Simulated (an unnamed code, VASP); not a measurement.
## BN in two plane-wave programs

Wanted: the spread between two codes on one cell, functional and k mesh. The cell is taken from a series of runs on this material, whose earlier steps may have relaxed, scaled, displaced or heated it; both programs get it as it stands.

Program: the unnamed code. Level of theory: plane waves, with VASP 6.6.1 beside it; LDA. Results are calculated unless marked as measured.

**1. The starting structure**

It takes space group Fmm2 (No. 42, orthorhombic). The conventional cell has a = 2.490 Å, b = 6.556 Å, c = 4.307 Å, α = 90.00°, β = 90.00°, γ = 90.00°. Nearest to B lie 3 N at 1.44 Å. N has 3 B at 1.44 Å nearest. Farther neighbours and most contacts between anions are not listed.

As a file:

```
B N
1.0
     0.00000    3.27814    2.15332
     1.24513    0.00000    2.15332
     1.24513    3.27814    0.00000
B N
1 1
Direct
  0.00013 0.00013 0.99987
  0.66657 0.66657 0.33343
```

**2. VASP: relaxation of cell and atoms, LDA**

The relaxed volume is the usual yardstick between codes: in a stiff, nearly cubic crystal its relative difference is about their pressure difference at one cell divided by the bulk modulus.

Lines of VASP's logs that name or quote its potential files are left out.

INCAR reads:

```
SYSTEM = BN
PREC = Accurate
ENCUT = 600
EDIFF = 1E-07
NELM = 120
ISMEAR = 0
SIGMA = 0.01
LREAL = .FALSE.
ALGO = Normal
GGA = CA
NBANDS = 10
LORBIT = 11
LWAVE = .FALSE.
LCHARG = .FALSE.
ISIF = 3
IBRION = 2
NSW = 80
EDIFFG = -0.005
LASPH = .TRUE.
GGA_COMPAT = .FALSE.
NELMIN = 4
EFERMI = MIDGAP
KPAR = 2
```

POSCAR reads:

```
BN
1.0
    0.0000000000      3.2781430000      2.1533150000
    1.2451250000      0.0000000000      2.1533150000
    1.2451250000      3.2781430000      0.0000000000
B N
1 1
Direct
    0.0001258525      0.0001258525      0.9998741475
    0.6665740962      0.6665740962      0.3334259038
```

KPOINTS reads:

```
Automatic mesh
0
Gamma
12 12 12
0 0 0
```

Potentials, in the order of the species: B and N (LDA family, release 64).

The run is started by

```bash
mpirun -np 2 vasp_std
```

Numbers of over 12 decimals in the logs are rounded to 6 here.

Output:

```text
[banner, memory and clock lines left out]
running    2 mpi-ranks, on    1 nodes
 distrk:  each k-point on    1 cores,    2 groups
 distr:  one band on    1 cores,    1 groups

 POSCAR found type information on POSCAR B N
 POSCAR found :  2 types and       2 ions
 LDA part: xc-table for (Slater(with rela. corr.)+CA(PZ))
 , standard interpolation
 POSCAR, INCAR and KPOINTS ok, starting setup
 FFT: planning ... GRIDC
 FFT: planning ... GRID_SOFT
 FFT: planning ... GRID
 WAVECAR not read
 entering main loop
       N       E                     dE             d eps       ncg     rms          rms(c)
DAV:   1     0.146092309720E+02    0.14609E+02   -0.50875E+03  5688   0.838E+02
DAV:   2    -0.205610151017E+02   -0.35170E+02   -0.34007E+02  6768   0.167E+02
DAV:   3    -0.213294553936E+02   -0.76844E+00   -0.76701E+00  6898   0.231E+01
DAV:   4    -0.213313803197E+02   -0.19249E-02   -0.19248E-02  6346   0.138E+00
DAV:   5    -0.213313874671E+02   -0.71474E-05   -0.71474E-05  6624   0.729E-02    0.789E+00
DAV:   6    -0.195479170137E+02    0.17835E+01   -0.60734E+00  5990   0.146E+01    0.351E+00
DAV:   7    -0.193478874543E+02    0.20003E+00   -0.22111E-01  6386   0.360E+00    0.208E+00
DAV:   8    -0.192896668819E+02    0.58221E-01   -0.14999E-01  6280   0.246E+00    0.235E-01
DAV:   9    -0.192892509120E+02    0.41597E-03   -0.24632E-03  6172   0.446E-01    0.130E-01
DAV:  10    -0.192892338525E+02    0.17059E-04   -0.16570E-04  6464   0.124E-01    0.223E-02
DAV:  11    -0.192892367312E+02   -0.28787E-05   -0.62962E-06  6414   0.182E-02    0.137E-02
DAV:  12    -0.192892364699E+02    0.26127E-06   -0.21056E-06  6258   0.971E-03    0.504E-04
DAV:  13    -0.192892364769E+02   -0.69919E-08   -0.41945E-08  3386   0.207E-03
   1 F= -.19289236E+02 E0= -.19289236E+02  d E =-.192892E+02
[...]
2 F= -.19289165E+02 E0= -.19289165E+02  d E =0.717228E-04
[...]
3 F= -.19289273E+02 E0= -.19289273E+02  d E =-.363432E-04
[...]
4 F= -.19289288E+02 E0= -.19289288E+02  d E =-.151845E-04
[...]
5 F= -.19289327E+02 E0= -.19289327E+02  d E =-.543402E-04
 curvature:  -2.68 expect dE=-0.262E-04 dE for cont linesearch -0.234E-04
 ZBRENT: increasing intervall
 opt :   8.7361  next Energy=   -19.289378 (dE=-0.105E-03)
 bond charge predicted
       N       E                     dE             d eps       ncg     rms          rms(c)
DAV:   1    -0.192905969204E+02   -0.12697E-02   -0.39343E-02  5778   0.148E+00    0.173E-01
DAV:   2    -0.192896033047E+02    0.99362E-03   -0.26561E-03  6148   0.314E-01    0.650E-02
DAV:   3    -0.192894137627E+02    0.18954E-03   -0.27458E-04  6274   0.116E-01    0.266E-02
DAV:   4    -0.192893762659E+02    0.37497E-04   -0.76670E-05  6338   0.566E-02    0.703E-03
DAV:   5    -0.192893757882E+02    0.47768E-06   -0.21108E-06  6514   0.110E-02    0.291E-03
DAV:   6    -0.192893757281E+02    0.60146E-07   -0.24582E-07  5962   0.363E-03
   6 F= -.19289376E+02 E0= -.19289376E+02  d E =-.102908E-03
 curvature:  -5.83 expect dE=-0.125E-04 dE for cont linesearch -0.913E-05
 trial: gam=-0.20215 g(F)=  0.901E-07 g(S)=  0.206E-05 ort = 0.555E-05 (trialstep = 0.245E+01)
 search vector abs. value=  0.713E-06
 reached required accuracy - stopping structural energy minimisation
```

OUTCAR, selected parts (step 2):

```text
ion  position               nearest neighbor table
   1  0.000  0.000  1.000-   2 1.44   2 1.44   2 1.44
   2  0.667  0.667  0.333-   1 1.44   1 1.44   1 1.44

  LATTYP: Found a face centered orthorhombic cell.
 ALAT       =     2.4902500000
 B/A-ratio  =     1.7293966469
 C/A-ratio  =     2.6327822508

 Subroutine GETGRP returns: Found  4 space group operations
 (whereof  4 operations were pure point group operations)

The static configuration has the point symmetry C_2v.

 Found    280 irreducible k-points:

   k-points           NKPTS =    280   k-points in BZ     NKDIM =    280   number of bands    NBANDS=     10

   dimension x,y,z NGX =    32 NGY =   20 NGZ =   28
   dimension x,y,z NGXF=    64 NGYF=   40 NGZF=   56

   ENCUT  =  600.0 eV  44.10 Ry    6.64 a.u.   7.83  4.97  7.00*2*pi/ulx,y,z

   NELECT =       8.0000    total number of electrons

 k-points in reciprocal lattice and weights: Automatic mesh
   0.00000000  0.00000000  0.00000000       0.001
   0.08333333  0.00000000  0.00000000       0.005
   0.16666667  0.00000000  0.00000000       0.005
   0.25000000  0.00000000  0.00000000       0.005
   0.33333333  0.00000000  0.00000000       0.005
   0.41666667  0.00000000  0.00000000       0.005
   0.50000000  0.00000000  0.00000000       0.002
   0.08333333  0.08333333  0.00000000       0.001
   0.16666667  0.08333333  0.00000000       0.005
[...]
-0.08333333  0.41666667  0.50000000       0.001
   0.00000000  0.50000000  0.50000000       0.001

 average (electrostatic) potential at core
       1 -33.9043       2 -64.5144

 E-fermi :   4.2180

 k-point     1 :       0.0000    0.0000    0.0000
  band No.  band energies     occupation
      1     -15.3363      2.00000
      2      -1.7267      2.00000
      3       1.0816      2.00000
      4       1.0842      2.00000
      5       7.4315      0.00000
      6      13.9862      0.00000
      7      14.1067      0.00000
      8      15.6113      0.00000
      9      17.5725      0.00000
    ...

 k-point     2 :       0.0833    0.0000    0.0000
  band No.  band energies     occupation
      1     -15.1927      2.00000
      2      -1.6117      2.00000
      3       0.5279      2.00000
      4       0.8183      2.00000
      5       7.7634      0.00000
      6      13.9968      0.00000
      7      14.6211      0.00000
      8      15.0967      0.00000
      9      18.0203      0.00000
    ...

 k-point     3 :       0.1667    0.0000    0.0000
  band No.  band energies     occupation
      1     -14.7700      2.00000
      2      -1.2801      2.00000
      3      -0.8510      2.00000
      4       0.1768      2.00000
      5       8.6321      0.00000
      6      13.7145      0.00000
      7      13.8764      0.00000
      8      16.2465      0.00000
      9      19.1010      0.00000
    ...

  Total       -0.0043604     -0.0080892     -0.0010288      0.0000000      0.0000000      0.0000000
  in kB       -0.3995156     -0.7411627     -0.0942615      0.0000000      0.0000000      0.0000000
  external PRESSURE =      -0.4116466 kB  Pullay stress =       0.0000000 kB

  energy-cutoff  :      600.00
  volume of cell :       17.49
      direct lattice vectors                 reciprocal lattice vectors
     0.000000000  3.257663968  2.154245495    -0.401329536  0.153484216  0.232099824
     1.245858963  0.000000000  2.154245495     0.401329536 -0.153484216  0.232099824
     1.245858963  3.257663968  0.000000000     0.401329536  0.153484216 -0.232099824

 POSITION                                       TOTAL-FORCE (eV/Angst)
 -----------------------------------------------------------------------------------
      1.24586      3.25766      0.00059         0.000000      0.000000     -0.000966
      1.24586      3.25766      2.87188         0.000000      0.000000      0.000966
 -----------------------------------------------------------------------------------
    total drift:                                0.000002      0.000003     -0.000026

  FREE ENERGIE OF THE ION-ELECTRON SYSTEM (eV)
  ---------------------------------------------------
  free  energy   TOTEN  =       -19.2893757281 eV

  energy  without entropy=      -19.2893757281  energy(sigma->0) =      -19.28937573

 reached required accuracy - stopping structural energy minimisation

 total charge
# of ion       s       p       d       tot
------------------------------------------
    1        0.747   1.463   0.000   2.210
    2        1.214   2.777   0.000   3.991
--------------------------------------------------
tot          1.962   4.240   0.000   6.201

[... 3 further parts left out ...]
```

**3. The unnamed code: relaxation of cell and atoms, LDA**

The unnamed code runs on its default PAW (the set named soft_2) files.

The same cell, functional (in two slightly different forms) and mesh now go to the unnamed code, which takes its cutoff from its data sets.

input.yaml reads:

```yaml
crystal:
  lattice:
    - [0.0, 3.2781428187, 2.1533148447]
    - [1.2451249236, 0.0, 2.1533148447]
    - [1.2451249236, 3.2781428187, 0.0]
  atoms:
    - { symbol: B, position: [0.000125787, 0.000125787, 0.999874213] }
    - { symbol: "N", position: [0.666574213, 0.666574213, 0.333425787] }
kpoints:
  mp_grid: { grid: [12, 12, 12] }
hamiltonian:
  xc: lda
scf:
  occupations: { method: fixed }
output:
  forces: true
  stress: true
  eigenvalues: true
relax:
  adjacent_minimum: "off"
  f_tol: 0.001
  max_steps: 60
  cell: { stress_tol: 0.01 }
```

The run is started by

```bash
dft run input.yaml --threads 2 --pin off --max-ram 5120MiB --backend cpu --events-out ev --progress --plain --runs-dir out
```

Output:

```text
Engine: dft, aarch64-unknown-linux-gnu
Pseudopotentials: kind: paw
Pseudopotential: B, paw, valence charge 3, recommended cutoff 420 eV (normal), B.paw
Pseudopotential: N, paw, valence charge 5, recommended cutoff 420 eV (normal), N.paw
Functional definition: SPW92
  exchange = slater_x
  correlation = pw_c
Crystal: 2 atoms, lattice volume = 17.578 Å³
Basis set: ecut = 420 eV, 333 PW (Γ)
Bands: 8, of which v1, the nominal top of the filled ones, is band 4 counted from 1 (3 counted from 0)
Symmetry: 4 space group operations
Space group: Fmm2 (ITA 42), of the structure as read, at distance tolerance 2.6e-5 Å
k-points: 280 of 1728 (time reversal used)
Non-local potential: B, projectors of the file, l = 0: 2, l = 1: 2, l = 2: 1
Non-local potential: N, projectors of the file, l = 0: 2, l = 1: 2, l = 2: 1
PAW form: soft (Blöchl's): semilocal exchange-correlation on the pseudo side does not see the compensation charge
PAW frozen core: B, regenerated for the run's functional, and the local potential with it (the file was generated under x = pbe(κ = 0.804, μ = 0.219515), c = pbe(β = 0.066725))
PAW frozen core: N, regenerated for the run's functional, and the local potential with it (the file was generated under x = pbe(κ = 0.804, μ = 0.219515), c = pbe(β = 0.066725))
PAW one-centre angular grid: B, 110 points (default); XC on 64 Gauss nodes
PAW one-centre angular grid: N, 110 points (default); XC on 64 Gauss nodes
Initial density: superposition of atomic densities (neutral atoms: chi_scale 0, normalization atom), corrected by the library's trained network
Initial wavefunctions: pseudopotential atomic-orbital guess
Functional: x = slater, c = lda
SCF iter   1: F=—  HF=-526.346602 eV  |F-HF|=—  |Δ(HF+E_count)|=         —  Δρ=8.80e-3  dr2=1.25e-2  ethr=1.77e-3  ⟨swp⟩=3.9  Hψ=12472  notcnv=0  defer=492
preconditioner: auto → none  [insulator: Δε(μ)=3.291 eV  Ē_g=18.531 eV  n_scr=2 (ndim 8)  ℏωp=25.1 eV  f_vac=0.000  ε∞_Penn≈2.8]
SCF iter   2: F=—  HF=-526.343836 eV  |F-HF|=—  |Δ(HF+E_count)|=   2.77e-3  Δρ=4.19e-3  dr2=1.39e-3  ethr=1.56e-4  ⟨swp⟩=2.3  Hψ=5267  notcnv=0  defer=559
SCF iter   3: F=—  HF=-526.343442 eV  |F-HF|=—  |Δ(HF+E_count)|=   3.95e-4  Δρ=1.58e-3  dr2=1.84e-4  ethr=1.74e-5  ⟨swp⟩=2.2  Hψ=3645  notcnv=0  defer=559
SCF iter   4: F=—  HF=-526.343403 eV  |F-HF|=—  |Δ(HF+E_count)|=   3.90e-5  Δρ=2.55e-4  dr2=5.48e-6  ethr=2.31e-6  ⟨swp⟩=1.0  Hψ=2242  notcnv=0  defer=251
SCF iter   5: F=—  HF=-526.343402 eV  |F-HF|=—  |Δ(HF+E_count)|=   1.86e-7  Δρ=2.78e-5  dr2=6.19e-8  ethr=6.85e-8  ⟨swp⟩=2.1  Hψ=3271  notcnv=0
SCF iter   6: F=-526.343402 eV  HF=-526.343402 eV  |F-HF|=2.17e-9  |Δ(HF+E_count)|=   1.00e-8  Δρ=8.73e-6  dr2=4.00e-9  ethr=7.74e-10  ⟨swp⟩=3.7  Hψ=11608  notcnv=0
SCF 1 converged in 6 iterations: F = -526.343402 eV  dr2 = 4.00e-9
  greatest PAW one-centre occupation: 0.793 electrons in one spin orbital (limit 2), on the N atom at site 1 (counted from 0), in its partial waves of l = 0
relax step   1: F+E_penalty+E_count = -526.34340234 eV  Δ(F+E_penalty+E_count) = +0.000e0 eV  max|allowed force component| = 9.322e-5 eV/Å  Δτ_max = 0.0000 Å  P = -0.004 GPa  Ω = 17.578 Å³  (6 SCF iters, dr2 threshold 1.00e-7 eV, accepted)
[...]
relax step   2: F+E_penalty+E_count = -526.34342265 eV  Δ(F+E_penalty+E_count) = -2.031e-5 eV  max|allowed force component| = 2.364e-5 eV/Å  Δτ_max = 0.0000 Å  P = -0.000 GPa  Ω = 17.575 Å³  energy of the carried Pulay correction = +2.010e-5 eV  (4 SCF iters, dr2 threshold 4.42e-10 eV, accepted)
[...]
relax step   3: F+E_penalty+E_count = -526.34339587 eV  Δ(F+E_penalty+E_count) = +2.679e-5 eV  max|allowed force component| = 1.756e-5 eV/Å  Δτ_max = 0.0000 Å  P = -0.002 GPa  Ω = 17.575 Å³  stress off target by 7.77e-3 GPa  SCF on the basis re-selected at this cell (its energy is not comparable with the rows above)  (4 SCF iters)
basis re-selected at this cell: Δ(F+E_penalty+E_count) = +2.679e-5 eV, ΔP = -0.002 GPa vs the last step (what re-selecting the basis moved, of the pressure what is left beyond the Pulay correction that the steps carried, after the strain that the cell walked since its last selection, with what the two solves' SCF thresholds leave and, on support functions, any second-order correction that the steps lacked; it is no m [...]
SCF converged after 4 iterations
Free energy (F): -526.343396 eV
Harris-Foulkes:  -526.343396 eV  (|F-HF|=2.27e-13)
Internal energy: -526.343396 eV  (E = F + TS)
E sigma→0 (E₀):  -526.343396 eV
Fermi energy:    4.860996 eV
--- Per-component energies (eV) ---
  E_band       = -19.211226
  E_kinetic    = 183.780125
  E_local      = -342.717402  (includes V_loc(G=0)·N_el)
  E_nonlocal   = 60.061069
  E_hartree    = 108.976689
  E_xc         = -91.253343
  E_vxc        = -113.799158  (∫ρ·V_xc dr)
  E_paw        = -191.857250  (= ΣΔE_a)
  E_vpaw       = -24.489334  (= ΣTr[D̂ρ^β])
  E_aug_tail   = 0.000092  (compensation charges beyond the density's cutoff)
  E_ewald      = -253.459254
  E_core_change = 0.125878  (= ΣΔE_core)
  E_smearing   = -0.000000  (= −TS)
  E_closure    = 0.000000  (closes the sum)
  Σ components = -526.343396   (vs F -526.343396, Δ=0.00e0)
--- Forces (eV/Å), atoms counted from 1 ---
  atom   1  B     -0.00000000     0.00000000    -0.00001753
  atom   2  N      0.00000000    -0.00000000     0.00001758
  max |Σ_I F_I| component: 4.47e-8 eV/Å
--- Stress (GPa, compression-positive) ---
        0.001991      -0.000000      -0.000000
       -0.000000      -0.007769      -0.000000
       -0.000000      -0.000000      -0.000219
  P = ⅓ Tr σ = -0.0020 GPa (-0.020 kbar)
--- Band table (eV; the first three rows and the last of 280) ---
  k-point 0: bands = ["-13.0083", "0.5569", "3.4162", "3.4197", "9.7253", "16.3576", "16.4728", "17.9285"]
  k-point 1: bands = ["-12.8650", "0.6747", "2.8617", "3.1521", "10.0555", "16.3628", "16.9895", "17.4185"]
  k-point 2: bands = ["-12.4432", "1.0165", "1.4779", "2.5085", "10.9218", "16.0475", "16.2352", "18.6116"]
  k-point 279: bands = ["-9.7516", "-4.3506", "0.5674", "4.4961", "10.8595", "14.3424", "16.9281", "18.7824"]
--- Relaxed structure (2 steps of the walk, 2 accepted, 1 SCFs on fresh bases) ---
  F+E_penalty+E_count = -526.34339587 eV   max|allowed force component| = 1.756e-5 eV/Å   (the final SCF, on the basis selected at the relaxed cell)
  cell:  # Å, volume = 17.5746 Å³
    - [0, 3.277435, 2.153315]
    - [1.245125, 0, 2.153315]
    - [1.245125, 3.277435, 0]
  atoms:
    - { symbol: B, position: [0.000125693, 0.000125693, 0.999874] }
    - { symbol: N, position: [0.666574, 0.666574, 0.333426] }
```

The job ended after 7.5 s (2 threads of Arm Neoverse V2, shared host).

**4. Side by side**

Known differences besides the potentials themselves: the two LDA forms differ slightly; fixed occupations in the unnamed code, narrow Gaussian smearing in VASP; the cutoff is 420 eV in the unnamed code and 600 eV in VASP; VASP's log shows a relativistic correction to its local exchange, the unnamed code's none; the unnamed code adds a Pulay correction to the stress that steers its cell, VASP none. Total energies have different zeros and are not compared.

Compared:

```csv
quantity,unnamed code,VASP,difference
volume (Å³),17.57,17.49,+0.50 %
"edge a after relaxation, in the typed setting (Å)",3.921,3.905,+0.41 %
"edge b after relaxation, in the typed setting (Å)",2.487,2.489,-0.05 %
"edge c after relaxation, in the typed setting (Å)",3.506,3.488,+0.52 %
```

**Correction: a relaxation that stopped too early, on too low a cutoff**

VASP's cell relaxation in step 2 has EDIFFG = -0.005. For the cell, VASP tests the stress times the volume of an atom against that number, which here lets about 0.09 GPa pass. The run ended with 0.074 GPa left in one direction. In a stiff crystal that is harmless, but the layers here are so weakly bound that it can leave their spacing well off.

Its cutoff of 600 eV matters even more. The stress converges more slowly with the cutoff than energy differences do. VASP takes it at a fixed set of plane waves, and what an incomplete set leaves out, the Pulay stress, makes the pressure too low and a relaxed cell too small. VASP doesn't warn of that.

Below, "first run" is VASP's cell relaxation in step 2. The reruns start where that run ended, with tighter thresholds, first at the same cutoff and then with the cutoff raised. Each is started again from its own end until its cell changes by under 0.1 %. Changes from the first run's INCAR to the rerun's:

```diff
-ENCUT = 600
+ENCUT = 1380
-EDIFF = 1E-07
+EDIFF = 1E-09
-EDIFFG = -0.005
+EDIFFG = -5E-04
-NELMIN = 4
+NELMIN = 8
-KPAR = 2
+KPAR = 4
```

KPAR sets how the ranks divide the work, and VASP may round the number of bands up to suit it. Started by `mpirun -np 4 vasp_std`, the last run ends with:

```text
DAV:  12    -0.192964995536E+02    0.26659E-06   -0.21124E-06  6286   0.101E-02    0.464E-04
DAV:  13    -0.192964995595E+02   -0.59433E-08   -0.46341E-08  6412   0.227E-03    0.443E-04
DAV:  14    -0.192964995600E+02   -0.44963E-09   -0.82379E-10  6382   0.258E-04
   1 F= -.19296500E+02 E0= -.19296500E+02  d E =-.192965E+02
 curvature:   0.00 expect dE= 0.000E+00 dE for cont linesearch  0.000E+00
 trial: gam= 0.00000 g(F)=  0.141E-08 g(S)=  0.322E-07 ort = 0.000E+00 (trialstep = 0.100E+01)
 search vector abs. value=  0.337E-07
 reached required accuracy - stopping structural energy minimisation
```

The runs side by side (lattice constants are those of the conventional cell):

| run | EDIFF (eV) | EDIFFG | ENCUT (eV) | largest stress left (GPa) | volume (Å³/atom) | lattice constant a (Å) | lattice constant b (Å) | lattice constant c (Å) |
| --- | --- | --- | --- | --- | --- | --- | --- | --- |
| first run | 1e-07 | -0.005 | 600 | 0.074 | 8.743 | 2.492 | 6.515 | 4.308 |
| the same again | 1e-07 | -0.005 | 600 | 0.074 | 8.743 | 2.492 | 6.515 | 4.308 |
| test | 1e-09 | -0.0005 | 600 | 0.007 | 8.725 | 2.492 | 6.502 | 4.308 |
| test | 1e-09 | -0.0005 | 840 | 0.004 | 8.770 | 2.492 | 6.534 | 4.309 |
| test | 1e-09 | -0.0005 | 1080 | 0.006 | 8.790 | 2.492 | 6.549 | 4.309 |
| rerun | 1e-09 | -0.0005 | 1380 | 0.008 | 8.797 | 2.492 | 6.553 | 4.309 |

The last two rows agree within 0.005 Å and 0.007 Å³/atom, so the tabulated values have converged to about that. The first run was on 2 MPI ranks of Intel Xeon 6975P-C (Granite Rapids), shared host. The later ones used another build of VASP 6.6.1, on AMD EPYC (Zen 3 and Zen 4) in virtual machines on shared hosts, so their times compare only roughly.

The volume goes from 8.743 to 8.797 Å³/atom (+0.6 %) and the lattice constant b goes from 6.515 to 6.553 Å (+0.6 %). The tighter thresholds and fresh starts alone take the lattice constant b to 6.502 Å, and the higher cutoff from there to 6.553 Å. These values replace that run's, also where it is compared with anything else. Any other relaxation in this study with the same settings may be off in the same way. Other numbers and conclusions above that rest on the first settings weren't redone in this section, and may shift too.

Beside the unnamed code, whose run is unchanged (differences are the unnamed code less VASP):

| quantity | unnamed code | VASP, first | VASP, rerun | difference, first | difference, rerun |
| --- | --- | --- | --- | --- | --- |
| volume (Å³/atom) | 8.787 | 8.743 | 8.797 | +0.044 | -0.009 |

The rerun lies clearly closer to the unnamed code, so VASP's set-up was at least part of the first difference there.

(Continued in part 2 of 2.)

[Lines on the potential files, build, host, timing and source positions are cut from VASP's logs without a mark.]

[Logs are printed without paths, hosts, clocks, repeated set-up lines and the standing remarks that a program may print on its own settings, such as how far it seeks lower states.]

[Hosts, paths, dates, database ids (printed as entryN), source tags and the programs' standing remarks are cut or masked in the printed files.]

[VASP runs that did not converge can be left out without a line of their own.]
